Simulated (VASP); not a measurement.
The system is GeB4P.

```xyz
6
Lattice="0.0000 3.1584 3.1584 3.1584 0.0000 3.1584 3.1584 3.1584 0.0000" Properties=species:S:1:pos:R:3 pbc="T T T"
Ge    0.0000    0.0000    0.0000
B     2.2070    2.2070    4.1098
B     2.2070    4.1098    2.2070
B     4.1098    2.2070    2.2070
B     4.1098    4.1098    4.1098
P     1.5792    1.5792    1.5792
```

The cell was generated, and may not be a known phase.

| Property | Result |
| --- | --- |
| Program | VASP 6.6.1 |
| Task | relaxation of cell and atoms |
| Functional | PBE |
| Potentials or basis | VASP PAW PBE potentials, release 64 (Ge_d, B, P) |
| Cutoff | 500 eV |
| k mesh | 6 × 6 × 6 |
| Occupations | gaussian, width 0.1 eV |
| Spin | no spin polarisation |

At the start: pressure -0.7 GPa; volume 10.50 Å³/atom.

Where does the relaxation end?

Over 5 steps the energy falls by 10.5 meV/atom and the volume is 10.02 Å³/atom (-4.6 %); space group F-43m (No. 216, to 0.1 Å) before and after.

Step by step:
```
step  energy change (eV)  largest force (eV/Å)  pressure (GPa)  volume (Å³)
   1              0.0000                0.5184           -0.73        63.01
   2             -0.0362                0.1386           -2.30        62.58
   3             -0.0433                0.1022           -3.32        62.24
   4             -0.0629                0.0409           -0.56        60.36
   5             -0.0632                0.0326           -0.16        60.11
```

Final structure:
```xyz
6
Lattice="0.0000 3.1091 3.1091 3.1091 0.0000 3.1091 3.1091 3.1091 0.0000" Properties=species:S:1:pos:R:3 pbc="T T T"
Ge    0.0000    0.0000    0.0000
B     2.2063    2.2063    4.0119
B     2.2063    4.0119    2.2063
B     4.0119    2.2063    2.2063
B     4.0119    4.0119    4.0119
P     1.5545    1.5545    1.5545
```

Caveat: the highest band isn't always empty, so the run may have too few bands.

Timing: the PBE cell relaxation behind this (6 atoms in its input) took 88 s of wall time on one MPI rank of Intel Xeon (Emerald Rapids). Launch command: `mpirun -np 1 vasp_std > vasp.out`. The host was shared with other jobs, which can slow a run.

Follow-up:

There is a warning in the output of the VASP run above:

```
Your highest band is occupied at some k-points! Unless you are
performing a calculation for an insulator or semiconductor, without
unoccupied bands, you have included TOO FEW BANDS!! Please increase
the parameter NBANDS in file INCAR to ensure that the highest band
is unoccupied at all k-points. It is always recommended to include
a few unoccupied bands to accelerate the convergence of
molecular-dynamics runs (even for insulators or semiconductors),
since the presence of unoccupied bands improves wavefunction
prediction and helps to suppress 'band-crossings'.
```

With 19 bands the highest one wasn't always empty. A run without an empty band can't tell whether further states should be occupied, and if they should, its results are off.

So the calculation was run again with this line in the INCAR, and nothing else changed:

```
NBANDS = 27
```

The warning no longer appears.

|  | first run | second run |
| --- | --- | --- |
| relaxed volume per atom (Å³) | 10.02 | 10.01 |

Here the values hardly move, which could only be known by checking.

Both runs used VASP 6.6.1, the later one in a build with local bug fixes. The second took 60 s on one core of an Intel Xeon 6975P-C, on a shared host.
